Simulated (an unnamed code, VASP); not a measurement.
# Cross-check of Sb between VASP and the unnamed code, part 2 of 2

Wanted: the spread between two codes on one cell, functional and k mesh. Of the first pair: The structure shown is the start of the unnamed-code relaxation below; VASP solves that cell, so the two are compared at the walk's first step.

VASP 6.6.1 and the unnamed code.

So far. Step 7 (VASP: single point, LDA, relaxed cell, pair 2): The run ends at a pressure of 0.05 GPa, with forces up to 0.13 eV/Å.

## (9) the unnamed code: zone-centre phonons, LDA

Level of this step: the unnamed code beside VASP: Kohn-Sham DFT, plane waves, LDA (unnamed code).

Second derivatives magnify differences that forces hide, and they need a tight electronic threshold.

The cell is taken from a series of runs on this material, whose earlier steps may have relaxed, scaled, displaced or heated it; both programs get it as it stands.

File input.yaml:

```yaml
crystal:
  lattice:
    - [4.0028012855, 0.0, 0.0]
    - [-2.001400643, 3.4665275994, 0.0]
    - [0.0, 0.0, 14.6000000098]
  atoms:
    - { symbol: Sb, position: [0.3333333333, 0.6666666667, 0.5555280351] }
    - { symbol: Sb, position: [0.6666666667, 0.3333333333, 0.4444719649] }
  periodic: [true, true, false]
kpoints:
  mp_grid: { grid: [9, 9, 1] }
hamiltonian:
  xc: lda
  pseudopotentials: { kind: nc, accuracy: standard }
scf:
  occupations: { method: fixed }
output:
  eigenvalues: true
phonons:
  method: dfpt
  dielectric: true
```

Command:

```sh
> dft run input.yaml --threads 4 --pin off --max-ram 8192MiB --backend cpu --events-out ev --progress --plain --runs-dir out
```

What it wrote:

```text
[...]
Warning: phonons.dielectric: true without phonons.rigid_motions: the static dielectric tensor ε⁰ will be withheld (ε∞, Z* and the rows of modes are given); for a crystal or a slab, whose only rigid motions are the translations, set phonons.rigid_motions: translations
[...]
site 1:
         0.00000   -0.00000   -0.00000
        -0.00000   -0.00000   -0.00000
         0.00000    0.00000    0.00000
  Z* charge neutrality: 1.268e-2 e pre-enforcement
  solved inside a basis spanned on kpoints, on 14×14×1 k-points, its susceptibility summed on 20×20×1: ε∞ is read to err by 1.5e-2, Z* by 2.5e-2 e (field_mesh: kpoints solves on kpoints)
  optical modes at Γ without the LO–TO term, one row a degenerate level:
      ω (cm⁻¹)  modes    IR ((D/Å)²/amu)
        168.86      2             0.0000
        208.88      1             0.0000
[key lines of the parts left out:]
SCF converged after 9 iterations
Free energy (F): -4935.909967 eV
Fermi energy:    -4.943495 eV
```

Wall time 2.9 min (4 threads of Arm Neoverse V2, shared host); peak memory 4 GiB.

## (10) VASP: zone-centre phonons, LDA

The same cell, functional (in two slightly different forms) and mesh now go to VASP, with its own data sets.

File INCAR:

```
SYSTEM = Sb
PREC = Accurate
ENCUT = 500
EDIFF = 1E-08
NELM = 120
ISMEAR = 0
SIGMA = 0.01
LREAL = .FALSE.
ALGO = Normal
GGA = CA
NBANDS = 11
LORBIT = 11
LWAVE = .FALSE.
LCHARG = .FALSE.
ISIF = 2
LDIPOL = .TRUE.
IDIPOL = 3
DIPOL = 0.5 0.5 0.5
LVHAR = .TRUE.
IBRION = 8
LEPSILON = .TRUE.
LASPH = .TRUE.
GGA_COMPAT = .FALSE.
EFERMI = MIDGAP
NELMDL = -8
KPAR = 2
```

File POSCAR:

```
Sb
1.0
    4.0028012855      0.0000000000      0.0000000000
   -2.0014006430      3.4665275994      0.0000000000
    0.0000000000      0.0000000000     14.6000000098
Sb
2
Direct
    0.3333333333      0.6666666667      0.5555280351
    0.6666666667      0.3333333333      0.4444719649
```

File KPOINTS:

```
Automatic mesh
0
Gamma
9 9 1
0 0 0
```

PAW data sets: Sb (LDA family, release 64).

Command:

```sh
> mpirun -np 2 vasp_std
```

What it wrote:

```text
[... set-up lines as in an earlier step ...]
 entering main loop
       N       E                     dE             d eps       ncg     rms          rms(c)
DAV:   1     0.490256844995E+02    0.49026E+02   -0.28810E+03   264   0.591E+02
DAV:   2    -0.513886845431E+01   -0.54165E+02   -0.51472E+02   389   0.999E+01
DAV:   3    -0.912657769990E+01   -0.39877E+01   -0.39725E+01   350   0.329E+01
DAV:   4    -0.920861109067E+01   -0.82033E-01   -0.82026E-01   317   0.579E+00
[...]
DAV:  20    -0.912668137766E+01   -0.17065E-06   -0.10042E-08   303   0.248E-04    0.512E-05
DAV:  21    -0.912668139156E+01   -0.13893E-07   -0.71845E-10   301   0.804E-05    0.106E-05
DAV:  22    -0.912668139355E+01   -0.19950E-08   -0.16680E-10   218   0.406E-05
   1 F= -.91266814E+01 E0= -.91266814E+01  d E =0.000000E+00
 Linear response reoptimize wavefunctions to high precision
DAV:   1    -0.912668139363E+01   -0.78785E-10   -0.14909E-11   248   0.141E-05
 Linear response G [H, r] |phi>, progress :
  Direction:   1
       N       E                     dE             d eps       ncg     rms
[...]
RMM:  11    -0.238783917054E-01   -0.71290E-08    0.24849E-09  1697   0.103E-05    0.938E-07
 first order change of Fermi-energy  -0.10108E+01
 force on displaced ion       1 direction 1 :  -6.584  -0.010  -0.000
 Born effective charge ion    1 direction 1 :  -0.118  -0.001  -0.000
 Linear response progress:
  Degree of freedom:   2/  2
       N       E                     dE             d eps       ncg     rms          rms(c)
RMM:   1    -0.430019537016E-01   -0.43002E-01    0.26205E-02   610   0.119E+00
RMM:   2    -0.412746461451E-01    0.17273E-02   -0.34328E-03   480   0.330E-01    0.217E-01
RMM:   3    -0.349180689981E-01    0.63566E-02   -0.77954E-03   492   0.297E-01    0.109E-01
RMM:   4    -0.342440420460E-01    0.67403E-03   -0.43917E-04   449   0.994E-02    0.460E-02
[...]
RMM:  18    -0.351117265498E-01    0.16143E-06   -0.49191E-10   509   0.281E-05    0.211E-05
RMM:  19    -0.351117601131E-01   -0.33563E-07    0.33123E-10   499   0.201E-05    0.937E-06
RMM:  20    -0.351117620145E-01   -0.19014E-08    0.31480E-10   488   0.539E-06    0.503E-06
 first order change of Fermi-energy   0.20092E+01
 force on displaced ion       1 direction 3 :  -0.000  -0.000 -10.198
 Born effective charge ion    1 direction 3 :   0.000  -0.000   1.547
 Born effective charges drift removed
 Linear response finished
```

OUTCAR, selected parts (step 10):

```text
  Total        0.2009109      0.2009109      0.3260793     -0.0000000     -0.0000000      0.0000000
  in kB        1.5889216      1.5889216      2.5788277     -0.0000000     -0.0000000      0.0000000
  external PRESSURE =       1.9188903 kB  Pullay stress =       0.0000000 kB

 POSITION                                       TOTAL-FORCE (eV/Angst)
 -----------------------------------------------------------------------------------
     -0.00000      2.31102      8.11071         0.000000      0.000000      0.202809
      2.00140      1.15551      6.48929        -0.000000     -0.000000     -0.202809
 -----------------------------------------------------------------------------------
    total drift:                               -0.000000      0.000000      0.000000

 MACROSCOPIC STATIC DIELECTRIC TENSOR (including local field effects in DFT)
 ------------------------------------------------------
           6.617403    -0.000000     0.000000
          -0.000000     6.617403     0.000000
           0.000000    -0.000000     1.309212
 ------------------------------------------------------

 MACROSCOPIC STATIC DIELECTRIC TENSOR IONIC CONTRIBUTION
 ------------------------------------------------------
           0.000000     0.000000     0.000000
           0.000000     0.000000     0.000000
           0.000000     0.000000     0.000000
 ------------------------------------------------------

[... 2 further parts left out ...]
```

Energies printed during the response cycles are not total energies of the cell. The dielectric response converges more slowly with the mesh than energies do, so tensor and charges may still move on a finer one.

## (11) Differences

What differs besides the data sets and the points named for the pairs above, as far as they apply: fixed occupations in the unnamed code, narrow Gaussian smearing in VASP; VASP's response is taken on the typed mesh, the unnamed code refines its own for the field response alone; the data sets hold 30 valence electrons in the unnamed code (on norm-conserving files, of PseudoDojo where its log says so) and 10 in VASP; the cutoff is 1142.88 eV in the unnamed code and 500 eV in VASP. Total energies have different zeros and are not compared.

Both answers:

```tsv
quantity	unnamed code	VASP	difference
optical mode 1 to 2 (cm⁻¹)	168.9	171.5	-1.54 %
optical mode 3 (cm⁻¹)	208.9	213.4	-2.13 %
```

Not compared: the dielectric constant (it scales with the vacuum, whose height the programs need not share). Modes are paired by rising frequency, not by their patterns, so a pair may set unlike modes beside each other; they are those without the splitting of longitudinal modes. Where the cell holds vacuum, a pressure given here is an average over it and none of the material.

## (12) What came out

```yaml
r_m_s_force_difference_single_point_lda_start_cell_pair_1: 25 % of the r.m.s. force
r_m_s_force_difference_single_point_lda_relaxed_cell_pair_2: 74 meV/Å
r_m_s_difference_of_the_optical_zone_centre_modes_each_program_s_sorted_by_frequency_zone_centre_phonons_lda: 3.4 cm⁻¹
difference_in_optical_mode_3_zone_centre_phonons_lda: -2.1 %
```

What this shows: The r.m.s. force difference is 25 % of the r.m.s. force (single point, LDA, start cell, pair 1), beyond the 3 % picked in this series as the mark of a large difference. The data sets hold unlike numbers of valence electrons (30 in the unnamed code and 10 in VASP), so part of the differences may come from the potentials. Single point, LDA, start cell, pair 1, VASP with the data sets Sb_d_GW: r.m.s. force difference goes from 58 to 3.5 meV/Å. What causes the difference of the single point, LDA, relaxed cell, pair 2 pair stays open here. Among the rows given in per cent, the largest difference of the zone-centre phonons, LDA pair is in optical mode 3, -2.1 %. Such differences can come from data sets, numerical settings and the points named under the comparisons, not from the functional's error against experiment.

## Going back: the dipole correction in a response run

The input of VASP's phonon run in step 10 combines linear response (IBRION = 8) with the dipole correction (LDIPOL). VASP doesn't warn of that, but in this version the combination can spoil the modes that move atoms along the normal.

The rerun leaves the dipole correction out. Changes to INCAR:

```diff
-LDIPOL = .TRUE.
-IDIPOL = 3
-DIPOL = 0.5 0.5 0.5
-LVHAR = .TRUE.
```

Before and after:

| run | LDIPOL | ε∞ xx | ε∞ zz |
| --- | --- | --- | --- |
| first run | on | 6.617 | 1.309 |
| rerun | off | 6.617 | 1.448 |
| finite displacements | on | none | none |

The modes in cm⁻¹, with imaginary ones negative and each column sorted, so that a row need not be the same vibration throughout:

| no. | first run | rerun | finite displacements | unnamed code, unchanged |
| --- | --- | --- | --- | --- |
| 1 | 0.0 | 0.0 | 0.0 | 0.0 |
| 2 | 0.0 | 0.0 | 0.0 | 0.0 |
| 3 | 0.0 | 0.0 | 0.0 | 0.0 |
| 4 | 171.5 | 171.5 | 171.5 | 168.9 |
| 5 | 171.5 | 171.5 | 171.5 | 168.9 |
| 6 | 213.4 | 213.4 | 213.4 | 208.9 |

Finite displacements (IBRION = 6) are an independent check, and do work with the dipole correction. Row by row, the rerun and that check differ by at most 0.1 cm⁻¹. The two values of ε∞ zz fit that account: referred to the field in the vacuum, the rerun's ε becomes 2 - 1/ε = 1.309. Differences are taken before rounding. The first run was on 2 MPI ranks of Intel Xeon Platinum 8259CL at 2.50GHz (Skylake/Cascade Lake), shared host. The new runs used another build of VASP 6.6.1, on 2 MPI ranks of AMD EPYC (Zen 3) in a virtual machine, shared host.

Row by row, the first run and the rerun differ by at most 0.1 cm⁻¹. Row by row, the rerun and the unnamed code differ by at most 4.6 cm⁻¹. ε∞ zz goes from 1.309 to 1.448 (+10.6 %). The new values replace the first ones. The other numbers above are still those of the first settings.

[Lines on the potential files, build, host, timing and source positions are cut from VASP's logs without a mark.]

[Logs are printed without paths, hosts, clocks, repeated set-up lines and the standing remarks that a program may print on its own settings, such as how far it seeks lower states.]

[Hosts, paths, dates, database ids (printed as entryN), source tags and the programs' standing remarks are cut or masked in the printed files.]

[VASP runs that did not converge can be left out without a line of their own.]
